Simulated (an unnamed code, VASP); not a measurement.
# GaSb in two plane-wave programs, part 2 of 3

One calculation is typed for both programs; each brings its own data sets. How far apart do they land? The structure shown comes from an earlier run, which isn't shown and may have moved the atoms alone.

VASP 6.6.1 and the unnamed code.

So far: The starting structure; the unnamed code: elastic constants, LDA, pair 1.

## 3. VASP: elastic constants, LDA, pair 1

Level of this step: LDA; plane waves and PAW (Ga_d, Sb) (VASP).

The same cell, functional (in two slightly different forms), mesh and smearing now go to VASP, with its own data sets.

Lines of VASP's logs that name or quote its potential files are left out.

INCAR reads:

```
SYSTEM = GaSb
PREC = Accurate
ENCUT = 500
EDIFF = 1E-08
NELM = 120
ISMEAR = 0
SIGMA = 0.1
LREAL = .FALSE.
ALGO = Normal
GGA = CA
NBANDS = 15
LORBIT = 11
LWAVE = .FALSE.
LCHARG = .FALSE.
ISIF = 3
IBRION = 6
NFREE = 2
POTIM = 0.015
NSW = 1
LASPH = .TRUE.
GGA_COMPAT = .FALSE.
```

POSCAR reads:

```
GaSb
1.0
    0.0000000000      4.5014719001      4.5014719001
    4.5014719001      0.0000000000      4.5014719001
    4.5014719001      4.5014719001      0.0000000000
Ga Sb
1 1
Direct
    0.0000000000      0.0000000000      0.0000000000
    0.2500000000      0.2500000000      0.2500000000
```

KPOINTS reads:

```
Automatic mesh
0
Gamma
1 1 1
0 0 0
```

PAW data sets: Ga_d and Sb (LDA family, release 64).

The run is started by

```bash
mpirun -np 2 vasp_std
```

Numbers of over 12 decimals in the logs are rounded to 6 here.

Output:

```text
[banner, memory and clock lines left out]
running    2 mpi-ranks, on    1 nodes
 distrk:  each k-point on    2 cores,    1 groups
 distr:  one band on    1 cores,    2 groups

 POSCAR found type information on POSCAR GaSb
 POSCAR found :  2 types and       2 ions
 LDA part: xc-table for (Slater(with rela. corr.)+CA(PZ))
 , standard interpolation
|                                                                             |
|           W    W    AA    RRRRR   N    N  II  N    N   GGGG   !!!           |
|           W    W   A  A   R    R  NN   N  II  NN   N  G    G  !!!           |
|           W    W  A    A  R    R  N N  N  II  N N  N  G       !!!           |
|           W WW W  AAAAAA  RRRRR   N  N N  II  N  N N  G  GGG   !            |
|           WW  WW  A    A  R   R   N   NN  II  N   NN  G    G                |
|           W    W  A    A  R    R  N    N  II  N    N   GGGG   !!!           |
|                                                                             |
|     The number of bands has been changed from the values supplied in [...]  |
|     The orbitals not found in the WAVECAR file will be initialized with     |
|     random numbers, which is usually adequate. For correlated               |
|     calculations, however, you should redo the groundstate calculation.     |
|     I found NBANDS = 15. Now, NBANDS = 16.                                  |
|                                                                             |

 POSCAR, INCAR and KPOINTS ok, starting setup
 FFT: planning ... GRIDC
 FFT: planning ... GRID_SOFT
 FFT: planning ... GRID
 WAVECAR not read
 entering main loop
       N       E                     dE             d eps       ncg     rms          rms(c)
DAV:   1     0.752140191480E+02    0.75214E+02   -0.75052E+03    32   0.921E+02
DAV:   2     0.281535599979E+01   -0.72399E+02   -0.70722E+02    40   0.200E+02
DAV:   3    -0.257245043545E+01   -0.53878E+01   -0.53368E+01    48   0.586E+01
[... 11 lines left out ...]
DAV:  15    -0.224643531192E+01    0.38914E-06   -0.34294E-06    32   0.492E-03    0.326E-03
DAV:  16    -0.224643531449E+01   -0.25643E-08   -0.24288E-07    32   0.267E-03    0.685E-04
DAV:  17    -0.224643532379E+01   -0.93073E-08   -0.58387E-08    32   0.838E-04
   1 F= -.22464353E+01 E0= -.21693042E+01  d E =-.154262E+00
[... from here on, the cycles between the ionic steps are left out ...]
   2 F= -.22467694E+01 E0= -.21697612E+01  d E =-.154016E+00
  10 F= -.22464899E+01 E0= -.21693727E+01  d E =-.154234E+00
  11 F= -.22464897E+01 E0= -.21693724E+01  d E =-.154234E+00
  12 F= -.22464899E+01 E0= -.21693727E+01  d E =-.154234E+00
  13 F= -.22464897E+01 E0= -.21693724E+01  d E =-.154234E+00
  14 F= -.22468153E+01 E0= -.21697128E+01  d E =-.154205E+00
  15 F= -.22468153E+01 E0= -.21697129E+01  d E =-.154205E+00
  16 F= -.22468194E+01 E0= -.21697169E+01  d E =-.154205E+00
 Finite differences progress:
  Degree of freedom:   8/  8
  Displacement:        1/  2
  Total:              15/ 16
 bond charge predicted
       N       E                     dE             d eps       ncg     rms          rms(c)
DAV:   1    -0.225109780035E+01   -0.42784E-02   -0.28039E-01    32   0.147E+00    0.526E-01
DAV:   2    -0.225480795927E+01   -0.37102E-02   -0.67759E-02    32   0.482E-01    0.724E-01
DAV:   3    -0.224686398375E+01    0.79440E-02   -0.11920E-02    32   0.216E-01    0.403E-02
[... 4 lines left out ...]
DAV:   8    -0.224681924518E+01   -0.13055E-06   -0.83936E-08    40   0.145E-03    0.445E-04
DAV:   9    -0.224681935642E+01   -0.11125E-06   -0.72448E-08    32   0.879E-04    0.147E-04
DAV:  10    -0.224681936090E+01   -0.44793E-08   -0.26349E-09    32   0.249E-04
  17 F= -.22468194E+01 E0= -.21697169E+01  d E =-.154205E+00
 Finite differences progress:
  Degree of freedom:   8/  8
  Displacement:        2/  2
  Total:              16/ 16
```

Hardware: 2 MPI ranks of Intel Xeon Platinum 8488C (Sapphire Rapids), shared host.

OUTCAR, selected parts (step 3):

```text
ion  position               nearest neighbor table
   1  0.000  0.000  0.000-
   2  0.250  0.250  0.250-

  LATTYP: Found a face centered cubic cell.
[... 13 lines left out ...]

   ENCUT  =  500.0 eV  36.75 Ry    6.06 a.u.  11.61 11.61 11.61*2*pi/ulx,y,z

   NELECT =      18.0000    total number of electrons

 k-points in reciprocal lattice and weights: Automatic mesh
   0.00000000  0.00000000  0.00000000       1.000

 average (electrostatic) potential at core
       1 -73.5582       2 -93.8906

 E-fermi :  -1.3139

 k-point     1 :       0.0000    0.0000    0.0000
  band No.  band energies     occupation
    ...
      6      -9.1266      2.00000
      7      -6.3059      2.00000
      8      -1.3468      1.35776
      9      -1.3443      1.33308
     10      -1.3420      1.30916
     11       0.3624      0.00000
     12       0.3779      0.00000
     13       0.3939      0.00000
     14       2.3183      0.00000
     15       4.9083      0.00000
    ...

  Total        0.0010067      0.0006328      0.0006328      0.0000000     -0.0453096      0.0000000
  in kB        0.0088416      0.0055574      0.0055574      0.0000000     -0.3979304      0.0000000
  external PRESSURE =       0.0066521 kB  Pullay stress =       0.0000000 kB

  energy-cutoff  :      500.00
  volume of cell :      182.43
      direct lattice vectors                 reciprocal lattice vectors
     0.000000000  4.501471900  4.501471900    -0.111074780  0.111074780  0.111074780
     4.501471900  0.000000000  4.501471900     0.111074780 -0.111074780  0.111074780
     4.501471900  4.501471900  0.000000000     0.111074780  0.111074780 -0.111074780

 POSITION                                       TOTAL-FORCE (eV/Angst)
 -----------------------------------------------------------------------------------
      0.00000      0.00000      0.00000         0.051215      0.000000      0.000000
      2.23574      2.25074      2.25074        -0.051215     -0.000000     -0.000000
 -----------------------------------------------------------------------------------
    total drift:                                0.000009      0.000000      0.000000

  FREE ENERGIE OF THE ION-ELECTRON SYSTEM (eV)
  ---------------------------------------------------
  free  energy   TOTEN  =        -2.2468193609 eV

  energy  without entropy=       -2.0926144717  energy(sigma->0) =       -2.16971692

  SYMMETRIZED ELASTIC MODULI (kBar)
 Direction    XX          YY          ZZ          XY          YZ          ZX
 --------------------------------------------------------------------------------
 XX         -25.3862     80.6897     80.6897     -0.0000      0.0000     -0.0000
 YY          80.6897    -25.3862     80.6897      0.0000     -0.0000     -0.0000
 ZZ          80.6897     80.6897    -25.3862      0.0000      0.0000      0.0000
 XY          -0.0000      0.0000      0.0000     -3.9927      0.0000      0.0000
 YZ           0.0000     -0.0000      0.0000      0.0000     -3.9927      0.0000
 ZX          -0.0000     -0.0000      0.0000      0.0000      0.0000     -3.9927
 --------------------------------------------------------------------------------

 Eigenvectors and eigenvalues of the dynamical matrix
 ----------------------------------------------------

   1 f  =    0.003335 THz     0.020954 2PiTHz    0.111242 cm-1     0.013792 meV
             X         Y         Z           dx          dy          dz
      0.000000  0.000000  0.000000     0.000000   -0.604054    0.000000
      2.250736  2.250736  2.250736     0.000000   -0.796944    0.000000

   2 f  =    0.003335 THz     0.020954 2PiTHz    0.111242 cm-1     0.013792 meV
             X         Y         Z           dx          dy          dz
      0.000000  0.000000  0.000000    -0.604054    0.000000    0.000000
      2.250736  2.250736  2.250736    -0.796944    0.000000    0.000000

   3 f  =    0.003335 THz     0.020954 2PiTHz    0.111242 cm-1     0.013792 meV
             X         Y         Z           dx          dy          dz
      0.000000  0.000000  0.000000     0.000000    0.000000   -0.604054
      2.250736  2.250736  2.250736     0.000000    0.000000   -0.796944

   4 f/i=    4.334018 THz    27.231436 2PiTHz  144.567266 cm-1    17.924049 meV
             X         Y         Z           dx          dy          dz
      0.000000  0.000000  0.000000     0.000000    0.796944    0.000000
      2.250736  2.250736  2.250736     0.000000   -0.604054    0.000000

   5 f/i=    4.334018 THz    27.231436 2PiTHz  144.567266 cm-1    17.924049 meV
             X         Y         Z           dx          dy          dz
      0.000000  0.000000  0.000000     0.000000    0.000000   -0.796944
      2.250736  2.250736  2.250736     0.000000    0.000000    0.604054

   6 f/i=    4.334018 THz    27.231436 2PiTHz  144.567266 cm-1    17.924049 meV
             X         Y         Z           dx          dy          dz
      0.000000  0.000000  0.000000    -0.796944    0.000000    0.000000
      2.250736  2.250736  2.250736     0.604054    0.000000    0.000000

 ELASTIC MODULI CONTR FROM IONIC RELAXATION (kBar)
 Direction    XX          YY          ZZ          XY          YZ          ZX
 --------------------------------------------------------------------------------
 XX           0.0000      0.0000      0.0000      0.0000      0.0000      0.0000
 YY           0.0000      0.0000      0.0000      0.0000      0.0000      0.0000
 ZZ           0.0000      0.0000      0.0000      0.0000      0.0000      0.0000
 XY           0.0000      0.0000      0.0000      0.0000      0.0000      0.0000
 YZ           0.0000      0.0000      0.0000      0.0000      0.0000      0.0000
 ZX           0.0000      0.0000      0.0000      0.0000      0.0000      0.0000
 --------------------------------------------------------------------------------

 TOTAL ELASTIC MODULI (kBar)
 Direction    XX          YY          ZZ          XY          YZ          ZX
 --------------------------------------------------------------------------------
 XX         -25.3862     80.6897     80.6897     -0.0000      0.0000     -0.0000
 YY          80.6897    -25.3862     80.6897      0.0000     -0.0000     -0.0000
 ZZ          80.6897     80.6897    -25.3862      0.0000      0.0000      0.0000
 XY          -0.0000      0.0000      0.0000     -3.9927      0.0000      0.0000
 YZ           0.0000     -0.0000      0.0000      0.0000     -3.9927      0.0000
 ZX          -0.0000     -0.0000      0.0000      0.0000      0.0000     -3.9927
 --------------------------------------------------------------------------------

 total charge
# of ion       s       p       d       tot
------------------------------------------
    1        1.223   0.188   9.925  11.336
    2        1.228   1.151   0.001   2.381
--------------------------------------------------
tot          2.451   1.339   9.926  13.716
```

The last energy, forces, stress and levels in OUTCAR belong to the last displaced cell, not to the cell of POSCAR. The k-mesh is coarse for a metal. With imaginary modes the cell is no minimum, so the ionic parts of its dielectric, piezoelectric and elastic tensors have no meaning.

Levels, forces or a CONTCAR printed for this step are those of its last displaced cell, not of the structure at rest.

## 4. Differences

Known differences besides the potentials themselves: the two LDA forms differ slightly; the data sets hold 28 valence electrons in the unnamed code (on its default PAW (the set named soft_2) files) and 18 in VASP; the cutoff is 420 eV in the unnamed code and 500 eV in VASP; VASP's log shows a relativistic correction to its local exchange, the unnamed code's none; VASP takes each elastic constant from one size of strain, the unnamed code from those that its log lists. Total energies have different zeros and are not compared.

The two programs side by side:

```
 quantity  unnamed  VASP    difference
C11 (GPa)     -2.6  -2.5       +3.85 %
C22 (GPa)     -2.6  -2.5       +3.85 %
C33 (GPa)     -2.6  -2.5       +3.85 %
C12 (GPa)      8.0   8.1       -1.13 %
C13 (GPa)      8.0   8.1       -1.13 %
C23 (GPa)      8.0   8.1       -1.13 %
C44 (GPa)  -1814.3  -0.4  +453473.15 %
C55 (GPa)  -1814.3  -0.4  +453473.15 %
C66 (GPa)  -1814.3  -0.4  +453473.15 %
```

## 5. The unnamed code: elastic constants, LDA, pair 2

Elastic constants are differences of stresses under small strains, so they test the stress and the mesh. The cell compared in this pair holds 55.39 Å³, against 182.43 Å³ for the pair before.

The structure shown comes from an earlier run, which isn't shown and may have moved the atoms alone.

input.yaml reads:

```yaml
crystal:
  lattice:
    - [0.0, 3.0254632495, 3.0254632495]
    - [3.0254632495, 0.0, 3.0254632495]
    - [3.0254632495, 3.0254632495, 0.0]
  atoms:
    - { symbol: Ga, position: [0.0, 0.0, 0.0] }
    - { symbol: Sb, position: [0.25, 0.25, 0.25] }
kpoints:
  mp_grid: { grid: [6, 6, 6] }
hamiltonian:
  xc: lda
scf:
  occupations: { method: gaussian, width: 0.1 }
output:
  forces: true
  stress: true
  eigenvalues: true
elastic:
  mode: relaxed_ion
  stencil: two_point
```

The run is started by

```bash
dft run input.yaml --threads 4 --pin off --max-ram 8192MiB --backend cpu --events-out ev --progress --plain --runs-dir out
```

Output:

```text
[...]
Crystal: 2 atoms, lattice volume = 55.387 Å³
Basis set: ecut = 420 eV, 1067 PW (Γ)
Bands: 18, of which v1, the nominal top of the filled ones, is band 14 counted from 1 (13 counted from 0)
Symmetry: 24 space group operations
[...]
k-points: 16 of 216 (time reversal used)
[...]
2.000e-3       0.1745      -10043.0192761       5    7215   1106   relax 0 steps, max|allowed force component| 2.08e-17 eV/Å
[...]
δ    σ_23 (GPa)             F (eV)   n_scf  n_hpsi   n_pw
    -2.000e-3      -0.0744      -10043.0193210       2    8037   1106   relax 3 steps, max|allowed force component| 2.87e-6 eV/Å
     2.000e-3       0.0744      -10043.0193210       2    7970   1106   relax 2 steps, max|allowed force component| 9.16e-6 eV/Å
[key lines of the parts left out:]
SCF converged after 10 iterations
Free energy (F): -10043.019346 eV
Fermi energy:    7.893858 eV
P = ⅓ Tr σ = -0.0143 GPa (-0.143 kbar)
```

Wall time 7.7 s (4 threads of Arm Neoverse V2, shared host); peak memory 0.4 GiB.

## 6. VASP: elastic constants, LDA, pair 2

The same cell, functional (in two slightly different forms), mesh and smearing now go to VASP, with its own data sets.

INCAR: that of step 3 with these lines changed.

```diff
@@ -21 +21,2 @@
 GGA_COMPAT = .FALSE.
+KPAR = 2
```

POSCAR reads:

```
GaSb
1.0
    0.0000000000      3.0254632495      3.0254632495
    3.0254632495      0.0000000000      3.0254632495
    3.0254632495      3.0254632495      0.0000000000
Ga Sb
1 1
Direct
    0.0000000000      0.0000000000      0.0000000000
    0.2500000000      0.2500000000      0.2500000000
```

KPOINTS reads:

```
Automatic mesh
0
Gamma
6 6 6
0 0 0
```

The run is started by

```bash
mpirun -np 2 vasp_std
```

Output:

```text
[banner, memory and clock lines left out]
running    2 mpi-ranks, on    1 nodes
[...]
LDA part: xc-table for (Slater(with rela. corr.)+CA(PZ))
 , standard interpolation
 POSCAR, INCAR and KPOINTS ok, starting setup
[...]
entering main loop
       N       E                     dE             d eps       ncg     rms          rms(c)
DAV:   1     0.811808919775E+02    0.81181E+02   -0.82845E+03   496   0.143E+03
DAV:   2    -0.231244986499E+01   -0.83493E+02   -0.81006E+02   550   0.304E+02
DAV:   3    -0.866083834880E+01   -0.63484E+01   -0.63316E+01   599   0.689E+01
DAV:   4    -0.877064145430E+01   -0.10980E+00   -0.10979E+00   600   0.101E+01
[...]
DAV:  12    -0.864010209648E+01    0.35396E-07   -0.24449E-07   620   0.404E-03    0.124E-03
DAV:  13    -0.864010210705E+01   -0.10569E-07   -0.18005E-08   578   0.100E-03    0.641E-04
DAV:  14    -0.864010210713E+01   -0.79126E-10   -0.75397E-10   415   0.395E-04
   1 F= -.86401021E+01 E0= -.86397848E+01  d E =-.634624E-03
[... from here on, the cycles between the ionic steps are left out ...]
   2 F= -.86378056E+01 E0= -.86374266E+01  d E =-.758019E-03
   3 F= -.86359346E+01 E0= -.86357810E+01  d E =-.307277E-03
   9 F= -.86378068E+01 E0= -.86375133E+01  d E =-.587118E-03
  10 F= -.86378071E+01 E0= -.86375135E+01  d E =-.587091E-03
  11 F= -.86378068E+01 E0= -.86375133E+01  d E =-.587118E-03
  12 F= -.86378071E+01 E0= -.86375135E+01  d E =-.587090E-03
  13 F= -.86378068E+01 E0= -.86375133E+01  d E =-.587118E-03
  14 F= -.86392044E+01 E0= -.86388931E+01  d E =-.622443E-03
  15 F= -.86392043E+01 E0= -.86388931E+01  d E =-.622437E-03
  16 F= -.86391963E+01 E0= -.86388851E+01  d E =-.622449E-03
  17 F= -.86391963E+01 E0= -.86388851E+01  d E =-.622438E-03
 Finite differences progress:
  Degree of freedom:   8/  8
  Displacement:        2/  2
  Total:              16/ 16
```

OUTCAR, selected parts (step 6):

```text
  Total        0.0599233      0.0597346      0.0597346      0.0000000      0.1135956      0.0000000
  in kB        1.7334065      1.7279501      1.7279501      0.0000000      3.2859912      0.0000000
  external PRESSURE =       1.7297689 kB  Pullay stress =       0.0000000 kB

 POSITION                                       TOTAL-FORCE (eV/Angst)
 -----------------------------------------------------------------------------------
      0.00000      0.00000      0.00000        -0.121073     -0.000000     -0.000000
      1.49773      1.51273      1.51273         0.121073      0.000000      0.000000
 -----------------------------------------------------------------------------------
    total drift:                               -0.000041      0.000001      0.000001

  FREE ENERGIE OF THE ION-ELECTRON SYSTEM (eV)
  ---------------------------------------------------
  free  energy   TOTEN  =        -8.6391963307 eV

  energy  without entropy=       -8.6385738928  energy(sigma->0) =       -8.63888511

[... 3 further parts left out ...]
[key lines of the parts left out:]
E-fermi :   5.1248
```

Levels, forces or a CONTCAR printed for this step are those of its last displaced cell, not of the structure at rest.

## 7. Differences

What differs besides the data sets and the points named for the pairs above, as far as they apply: the data sets hold 28 valence electrons in the unnamed code (on its default PAW (the set named soft_2) files) and 18 in VASP. Total energies have different zeros and are not compared.

The two programs side by side:

```
 quantity  unnamed  VASP  difference
C11 (GPa)    80.5  82.9     -2.99 %
C22 (GPa)    80.5  82.9     -2.99 %
C33 (GPa)    80.5  82.9     -2.99 %
C12 (GPa)    36.0  37.3     -3.49 %
C13 (GPa)    36.0  37.3     -3.49 %
C23 (GPa)    36.0  37.3     -3.49 %
C44 (GPa)    37.2  38.6     -3.54 %
C55 (GPa)    37.2  38.6     -3.54 %
C66 (GPa)    37.2  38.6     -3.54 %
```

Our record labels this cell a metal in the unnamed code alone; each run is judged by its own test, so with a small gap or wide smearing the label says little about the levels.

## Rerun: too coarse a k mesh for elastic constants

The elastic constants of VASP's elastic run in step 3 come from the Γ point alone. They are small differences of stresses, which magnify any error of sampling. Where there is no gap, a strain also moves states across the Fermi level, and with few k points each crossing weighs heavily, so the shear constants above all can be far off. VASP doesn't warn of that. The tensor has a negative eigenvalue, which would make the crystal mechanically unstable.

Below, "first run" is VASP's elastic run in step 3. The reruns have denser meshes. The cell needs mending first: a single point on a 10×10×10 mesh shows a stress of up to 3.3 GPa on it. It is relaxed there (ISIF = 3; 2 runs), which takes its volume from 91.21 to 27.77 Å³ an atom, and the series runs on that cell. The relaxation frees the cell's shape and the atoms too, within their symmetry. So the new constants are those of the relaxed structure (space group No. 216), which lies 2.326 eV an atom below the first run's on that mesh, and needn't be the material's lowest. Changes from the first run's INCAR to the rerun's:

```diff
+KPAR = 8
```

The rerun's KPOINTS:

```
Automatic mesh
0
Gamma
16 16 16
0 0 0
```

KPAR sets how the ranks divide the work, and VASP may round the number of bands up to suit it. The runs side by side:

| run | k mesh | volume (Å³/atom) | C11 (GPa) | C12 (GPa) | C44 (GPa) |
| --- | --- | --- | --- | --- | --- |
| first run | 1×1×1 | 91.21 | -2.5 | 8.1 | -0.4 |
| the same again | 1×1×1 | 91.21 | -2.5 | 8.1 | -0.4 |
| test | 10×10×10 | 27.77 | 85.9 | 39.4 | 41.6 |
| test | 12×12×12 | 27.77 | 86.3 | 39.7 | 41.9 |
| rerun | 16×16×16 | 27.77 | 86.6 | 39.9 | 42.2 |

The last three rows agree within 0.7 GPa, though the series still drifts, so more may remain. The first run was on 2 MPI ranks of Intel Xeon Platinum 8488C (Sapphire Rapids), shared host. The later ones used another build of VASP 6.6.1, on AMD EPYC (Zen 3 and Zen 4) in virtual machines on shared hosts.

C11 goes from -2.5 to 86.6 GPa, C12 goes from 8.1 to 39.9 GPa and C44 goes from -0.4 to 42.2 GPa. The rerun's tensor is that of a stable crystal, so the instability came from the set-up. The first constants, modes and cell are no properties of GaSb. The unnamed code's run of that pair had the same setting and wasn't repeated, so the pair only shows how the two programs differ on such a set-up. The constants that this study has on 6×6×6 are from a coarser mesh than the series needed too, and shouldn't be taken as converged.

(Part 2 of 3 ends here.)

[Lines on the potential files, build, host, timing and source positions are cut from VASP's logs without a mark.]

[Logs are printed without paths, hosts, clocks, repeated set-up lines and the standing remarks that a program may print on its own settings, such as how far it seeks lower states.]

[Hosts, paths, dates, database ids (printed as entryN), source tags and the programs' standing remarks are cut or masked in the printed files.]

[VASP runs that did not converge can be left out without a line of their own.]
